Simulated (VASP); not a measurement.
# Sc (P6_3/mmc) in VASP: a series of runs

Runs on Sc. Level: LDA. Tasks: single point.

All numbers are computed with VASP 6.6.1; they aren't measurements. Logs are shortened: lines on timing, memory, paths and dates and some standing lists are left out, and cuts for length are marked.

### 1 The cell of the first run

Symmetry: P6_3/mmc, No. 194, hexagonal system. Conventional cell: a = 3.227 Å, b = 3.227 Å, c = 5.009 Å, α = 90.00°, β = 90.00°, γ = 120.00°. Within 4.1 Å of Sc (site symmetry -6m2) lie 12 Sc at 3.12 to 3.23 Å.

### 2 Single point, LDA

The input, INCAR:

```
SYSTEM = Sc
ALGO = Normal
EDIFF = 1E-6
ENCUT = 500
GGA = CA
GGA_COMPAT = .False.
ISIF = 2
ISMEAR = -1
LASPH = .True.
LCHARG = .False.
LREAL = .False.
LWAVE = .False.
NBANDS = 18
NELM = 120
PREC = Accurate
SIGMA = 0.6
```

The input, KPOINTS:

```
k-points
0
Gamma
  11 11 6
  0 0 0
```

The input, POSCAR:

```
Sc
1.0
    3.2269060027      0.0000000000      0.0000000000
   -1.6134530014      2.7945825740      0.0000000000
    0.0000000000      0.0000000000      5.0094253455
Sc
2
Direct
    0.3333333333      0.6666666667      0.2500000000
    0.6666666667      0.3333333333      0.7500000000
```

Potentials or basis: VASP PAW LDA potentials, release 64 (Sc_sv).

Launch:

```sh
$ cat potpaw_LDA.64/Sc_sv/POTCAR > POTCAR
$ mpirun -np 1 vasp_std > vasp.out
```

OUTCAR:

```text
SYSTEM = Sc
   EDIFF = 1E-6
   ENCUT = 500
   GGA = CA
   ISIF = 2
   ISMEAR = -1
   LASPH = .True.
   LREAL = .False.
   NELM = 120
   PREC = Accurate

 ion  position               nearest neighbor table
   1  0.333  0.667  0.250-   2 3.12   2 3.12   2 3.12   2 3.12   2 3.12   2 3.12
   2  0.667  0.333  0.750-   1 3.12   1 3.12   1 3.12   1 3.12   1 3.12   1 3.12

  LATTYP: Found a hexagonal cell.
 ALAT       =     3.2269060027
 C/A-ratio  =     1.5523927072

  Lattice vectors:

 A1 = (   3.2269060027,   0.0000000000,   0.0000000000)
 A2 = (  -1.6134530014,   2.7945825740,   0.0000000000)
 A3 = (   0.0000000000,   0.0000000000,   5.0094253455)

Analysis of symmetry for initial positions (statically):
=====================================================================
 Subroutine PRICEL returns:
 Original cell was already a primitive cell.

 Routine SETGRP: Setting up the symmetry group for a
 hexagonal supercell.

 Subroutine GETGRP returns: Found 24 space group operations
 (whereof 12 operations were pure point group operations)
 out of a pool of 24 trial point group operations.

The static configuration has the point symmetry D_3d.
 The point group associated with its full space group is D_6h.

Analysis of symmetry for dynamics (positions and initial velocities):
=====================================================================
 Subroutine PRICEL returns:
 Original cell was already a primitive cell.

 Routine SETGRP: Setting up the symmetry group for a
 hexagonal supercell.

 Subroutine GETGRP returns: Found 24 space group operations
 (whereof 12 operations were pure point group operations)
 out of a pool of 24 trial point group operations.

The dynamic configuration has the point symmetry D_3d.
 The point group associated with its full space group is D_6h.

 Subroutine INISYM returns: Found 24 space group operations
 (whereof 12 operations are pure point group operations),
 and found     1 'primitive' translations

----------------------------------------------------------------------------------------

                                     Primitive cell

  volume of cell :      45.1743

  direct lattice vectors                    reciprocal lattice vectors
     3.226906003  0.000000000  0.000000000     0.309894369  0.178917597  0.000000000
    -1.613453001  2.794582574  0.000000000     0.000000000  0.357835195  0.000000000
     0.000000000  0.000000000  5.009425346     0.000000000  0.000000000  0.199623696

  length of vectors
     3.226906003  3.226906003  5.009425346     0.357835195  0.357835195  0.199623696

  position of ions in fractional coordinates (direct lattice)
     0.333333333  0.666666667  0.250000000
     0.666666667  0.333333333  0.750000000

  ion indices of the primitive-cell ions
   primitive index   ion index
                 1           1
                 2           2

----------------------------------------------------------------------------------------

 KPOINTS: k-points

Automatic generation of k-mesh.
 Grid dimensions read from file:
 generate k-points for:   11   11    6

 Generating k-lattice:

  Cartesian coordinates                     Fractional coordinates (reciprocal lattice)
     0.028172215  0.016265236  0.000000000     0.090909091  0.000000000  0.000000000
     0.000000000  0.032530472  0.000000000     0.000000000  0.090909091  0.000000000
     0.000000000  0.000000000  0.033270616     0.000000000  0.000000000  0.166666667

  Length of vectors
     0.032530472  0.032530472  0.033270616

  Shift w.r.t. Gamma in fractional coordinates (k-lattice)
     0.000000000  0.000000000  0.000000000

 Subroutine IBZKPT returns following result:
 ===========================================

 Found     64 irreducible k-points:

 Following reciprocal coordinates:
            Coordinates               Weight
  0.000000  0.000000  0.000000      1.000000
  0.090909 -0.000000  0.000000      6.000000
  0.181818 -0.000000  0.000000      6.000000
  0.272727  0.000000  0.000000      6.000000
  0.363636  0.000000  0.000000      6.000000
  0.454545 -0.000000  0.000000      6.000000
[... 16 lines left out ...]
  0.090909  0.090909  0.166667     12.000000
  0.181818  0.090909  0.166667     24.000000
 [... further k-points ...]
   k-points           NKPTS =     64   k-points in BZ     NKDIM =     64   number of bands    NBANDS=     18
   number of dos      NEDOS =    301   number of ions     NIONS =      2
   total plane-waves  NPLWV =  23040
   dimension x,y,z NGX =    24 NGY =   24 NGZ =   40
   dimension x,y,z NGXF=    48 NGYF=   48 NGZF=   80
   ions per type =               2
   NGX,Y,Z   is equivalent  to a cutoff of  12.36, 12.36, 13.27 a.u.
   NGXF,Y,Z  is equivalent  to a cutoff of  24.73, 24.73, 26.55 a.u.
 SYSTEM =  Sc
   PREC   = accura    normal or accurate (medium, high low for compatibility)
   ISTART =      0    job   : 0-new  1-cont  2-samecut
   ICHARG =      2    charge: 1-file 2-atom 10-const
   ISPIN  =      1    spin polarized calculation?
   LNONCOLLINEAR =      F non collinear calculations
   LSORBIT =      F    spin-orbit coupling
   LASPH  =      T    aspherical Exc in radial PAW
   ENCUT  =  500.0 eV  36.75 Ry    6.06 a.u.   5.88  5.88  9.13*2*pi/ulx,y,z
   NELM   =    120;   NELMIN=  2; NELMDL= -5     # of ELM steps
   EDIFF  = 0.1E-05   stopping-criterion for ELM
   LREAL  =      F    real-space projection
   EDIFFG = 0.1E-04   stopping-criterion for IOM
   NSW    =      0    number of steps for IOM
   IBRION =     -1    ionic relax: 0-MD 1-quasi-New 2-CG
   NFREE  =      0    steps in history (QN), initial steepest desc. (CG)
   ISIF   =      2    stress and relaxation
   ISYM   =      2    0-nonsym 1-usesym 2-fastsym
   POTIM  = 0.5000    time-step for ionic-motion
   TEBEG  =    0.0;   TEEND  =   0.0 temperature during run
   PSTRESS=    0.0 pullay stress
   NELECT =      22.0000    total number of electrons
   NUPDOWN=      -1.0000    fix difference up-down
   EMIN   =  10.00;   EMAX   =-10.00  energy-range for DOS
   EFERMI =   0.00;   METHOD = LEGACY
   ISMEAR =    -1;   SIGMA  =   0.60  broadening in eV -4-tet -1-fermi 0-gaus
   EFERMI_NEDOS =   21; number of points for ismear=-14 and -15
   IALGO  =     38    algorithm
   IMIX   =      4    mixing-type and parameters
     AMIX     =   0.40;   BMIX     =  1.00
     AMIX_MAG =   1.60;   BMIX_MAG =  1.00
  volume/ion in A,a.u.               =      22.59       152.43
  Fermi-wavevector in a.u.,A,eV,Ry     =   1.288008  2.433983 22.571595  1.658965
  Thomas-Fermi vector in A             =   2.419988
   LORBIT       =      0    0 simple, 1 ext, 2 COOP (PROOUT), +10 PAW based schemes
   GGA     = CA    functional components
   LHFCALC =     F    Hartree Fock is set to
   AEXX    =    0.0000 exact exchange contribution
   IVDW    =     0    specifies the selected vdW correction
   LEPSILON=     F    determine dielectric tensor
   LRPA    =     F    only Hartree local field effects (RPA)
 non-spin polarized calculation
  energy-cutoff  :      500.00
  volume of cell :       45.17
 maximum number of plane-waves:      1160
 NGX is ok and might be reduce to    24
   NGX = 11   NGY = 11   NGZ = 19

 number of electron      22.0000000 magnetization

 Free energy of the ion-electron system (eV)
  ---------------------------------------------------
  ext. energy  EPLUGINS =         0.00000000
  ---------------------------------------------------
  free energy    TOTEN  =       -15.15853712 eV

  energy without entropy =      -11.97682412  energy(sigma->0) =      -13.56768062

 E-fermi :   4.0131     XC(G=0): -10.4839

 val. band max:        3.9947432877   @ k =   0.1818   0.0909   0.0000
 cond. band min:       4.0141315788   @ k =   0.2727   0.0000   0.3333
 fundamental gap:      0.0193882911
 Fermi energy:         4.0130612309

 k-point     1 :       0.0000    0.0000    0.0000
  band No.  band energies     occupation
      1     -44.3704      2.00000
      2     -44.2581      2.00000
      3     -23.6648      2.00000
      4     -23.1724      2.00000
      5     -23.1724      2.00000
      6     -23.0789      2.00000
[... 10 lines left out ...]
     17       6.5665      0.02797
     18       6.5665      0.02797

 k-point     2 :       0.0909   -0.0000    0.0000
  band No.  band energies     occupation
      1     -44.3644      2.00000
      2     -44.2562      2.00000
      3     -23.6496      2.00000
      4     -23.2014      2.00000
      5     -23.1825      2.00000
      6     -23.1094      2.00000
[... 10 lines left out ...]
     17       6.4129      0.03598
     18       6.4411      0.03436

 k-point     3 :       0.1818   -0.0000    0.0000
  band No.  band energies     occupation
      1     -44.3479      2.00000
      2     -44.2514      2.00000
      3     -23.6064      2.00000
      4     -23.2798      2.00000
      5     -23.2086      2.00000
      6     -23.1891      2.00000
[... 10 lines left out ...]
     17       6.6941      0.02267
     18       6.7839      0.01955

 k-point     4 :       0.2727    0.0000    0.0000
  band No.  band energies     occupation
      1     -44.3249      2.00000
      2     -44.2463      2.00000
      3     -23.5425      2.00000
      4     -23.3838      2.00000
      5     -23.2890      2.00000
      6     -23.2411      2.00000
[... 375 lines left out ...]
      4     -23.4680      2.00000
      5     -23.3535      2.00000
      6     -23.2763      2.00000
[... 10 lines left out ...]
     17       8.2434      0.00173
     18       8.4887      0.00115

 k-point    23 :       0.0909    0.0909    0.1667
  band No.  band energies     occupation
      1     -44.3465      2.00000
      2     -44.2596      2.00000
      3     -23.5903      2.00000
      4     -23.2369      2.00000
      5     -23.2157      2.00000
      6     -23.1747      2.00000
[... 10 lines left out ...]
     17       6.7106      0.02206
     18       6.9101      0.01587

 k-point    24 :       0.1818    0.0909    0.1667
  band No.  band energies     occupation
      1     -44.3277      2.00000
      2     -44.2537      2.00000
      3     -23.5530      2.00000
      4     -23.3166      2.00000
      5     -23.2898      2.00000
      6     -23.2159      2.00000
[... 10 lines left out ...]
     17       6.9831      0.01407
     18       7.2755      0.00866

 [... further k-points ...]
[... 5 lines left out ...]
  --------------------------------------------------------------------------------------
  -------------------------------------------------------------------------------------
  Total        0.9434623      0.9434623      1.7383990     -0.0000000      0.0000000     -0.0000000
  in kB       33.4613899     33.4613899     61.6550801     -0.0000000      0.0000000     -0.0000000
  external PRESSURE =      42.8592866 kB  Pullay stress =       0.0000000 kB

 VOLUME and BASIS-vectors are now :
 -----------------------------------------------------------------------------
  energy-cutoff  :      500.00
  volume of cell :       45.17
      direct lattice vectors                 reciprocal lattice vectors
     3.226906003  0.000000000  0.000000000     0.309894369  0.178917597  0.000000000
    -1.613453001  2.794582574  0.000000000     0.000000000  0.357835195  0.000000000
     0.000000000  0.000000000  5.009425346     0.000000000  0.000000000  0.199623696

 POSITION                                       TOTAL-FORCE (eV/Angst)
 -----------------------------------------------------------------------------------
     -0.00000      1.86306      1.25236         0.000000      0.000000      0.000000
      1.61345      0.93153      3.75707        -0.000000      0.000000      0.000000
 -----------------------------------------------------------------------------------
    total drift:                               -0.000000      0.000000     -0.000000

  FREE ENERGIE OF THE ION-ELECTRON SYSTEM (eV)
  ---------------------------------------------------
  free  energy   TOTEN  =       -15.1585371241 eV

  energy  without entropy=      -11.9768241169  energy(sigma->0) =      -13.56768062
```

Wall time 20 s (1 thread of Intel Xeon 6975P-C (Granite Rapids), shared host); peak memory 0.16 GiB.

What came out:

```yaml
Free_energy: -15.1585 eV
Pressure: 4.3 GPa
Band_gap_on_the_k_mesh: zero (band 11 reaches 5.11 eV, above the bottom of band 12 at 3.49 eV)
```

Levels at points of the mesh, in eV from the Fermi level:
```tsv
k point	band 7	band 8	band 9	band 10	band 11	band 12	band 13	band 14	band 15	band 16
(0.00, 0.00, 0.00)	-27.09	-27.06	-5.25	-1.73	0.93	1.74	1.74	2.07	2.27	2.27
(0.00, 0.00, 0.50)	-27.14	-27.14	-3.59	-3.59	1.10	1.10	1.64	1.64	1.64	1.64
```

### 3 Single point, LDA

The input, INCAR:

```
SYSTEM = Sc
ALGO = Normal ; EDIFF = 1E-6
ENCUT = 500 ; GGA_COMPAT = .FALSE.
ISIF = 2 ; ISMEAR = -1
LASPH = .TRUE. ; LCHARG = .FALSE.
LREAL = .FALSE. ; LWAVE = .FALSE.
NBANDS = 18 ; NELM = 120
PREC = Accurate ; SIGMA = 1.0
```

The input, KPOINTS:

```
k-points
0
G
  11 11 6
  0 0 0
```

POSCAR is that of step 2.

Potentials or basis: VASP PAW LDA potentials, release 64 (Sc_sv).

Launch:

```sh
$ cat potpaw_LDA.64/Sc_sv/POTCAR > POTCAR
$ mpirun -np 1 vasp_std > vasp.out
```

Wall time 41 s (1 thread of Intel Xeon 6975P-C (Granite Rapids), shared host); peak memory 0.16 GiB.

The run converged. Its results:

```
Free energy            : -17.7585 eV
Pressure               : 8.6 GPa
Band gap on the k mesh : zero (band 11 reaches 5.26 eV, above the bottom of band 12 at 3.59 eV)
```

Stress tensor (GPa, compression positive):
```
 7.40  0.00  0.00
 0.00  7.40  0.00
 0.00  0.00 10.94
```

Levels at points of the mesh, in eV from the Fermi level:
```csv
k point,band 8,band 9,band 10,band 11,band 12,band 13
"(0.00, 0.00, 0.00)",-26.68,-5.17,-1.59,1.03,1.98,1.98
"(0.00, 0.00, 0.50)",-26.77,-3.50,-3.50,1.31,1.31,1.88
```

(Part 1 of 2 ends here.)

The «fundamental gap» in VASP's log is the distance between the sampled levels on either side of the Fermi energy, which even a metal has on a finite mesh.

Checking the settings:

The output of one of the VASP runs behind these results (Sc, LDA, 11×11×6 mesh) holds a warning:

```
Your highest band is occupied at some k-points! Unless you are
performing a calculation for an insulator or semiconductor, without
unoccupied bands, you have included TOO FEW BANDS!! Please increase
the parameter NBANDS in file INCAR to ensure that the highest band
is unoccupied at all k-points. It is always recommended to include
a few unoccupied bands to accelerate the convergence of
molecular-dynamics runs (even for insulators or semiconductors),
since the presence of unoccupied bands improves wavefunction
prediction and helps to suppress 'band-crossings'.
```

With 18 bands the highest one wasn't always empty. A run without an empty band can't tell whether further states should be occupied, and if they should, its results are off.

The run was repeated with this line in the INCAR, all else as before:

```
NBANDS = 26
```

The warning no longer appears.

|  | first run | second run |
| --- | --- | --- |
| energy per atom, σ → 0 (eV) | -6.9997 | -6.9797 |
| pressure (GPa) | 8.58 | 8.98 |

With the change the energy per atom rises by 0.0200 eV and the pressure rises by 0.40 GPa. As far as this setting goes, the second run's values are the better ones. The other settings and the input cell are as before, and weren't tested.

Both runs used VASP 6.6.1, the later one in a build with local bug fixes that don't change this comparison. The second took 25 s on one core of an Intel Xeon 6975P-C, on a shared host.
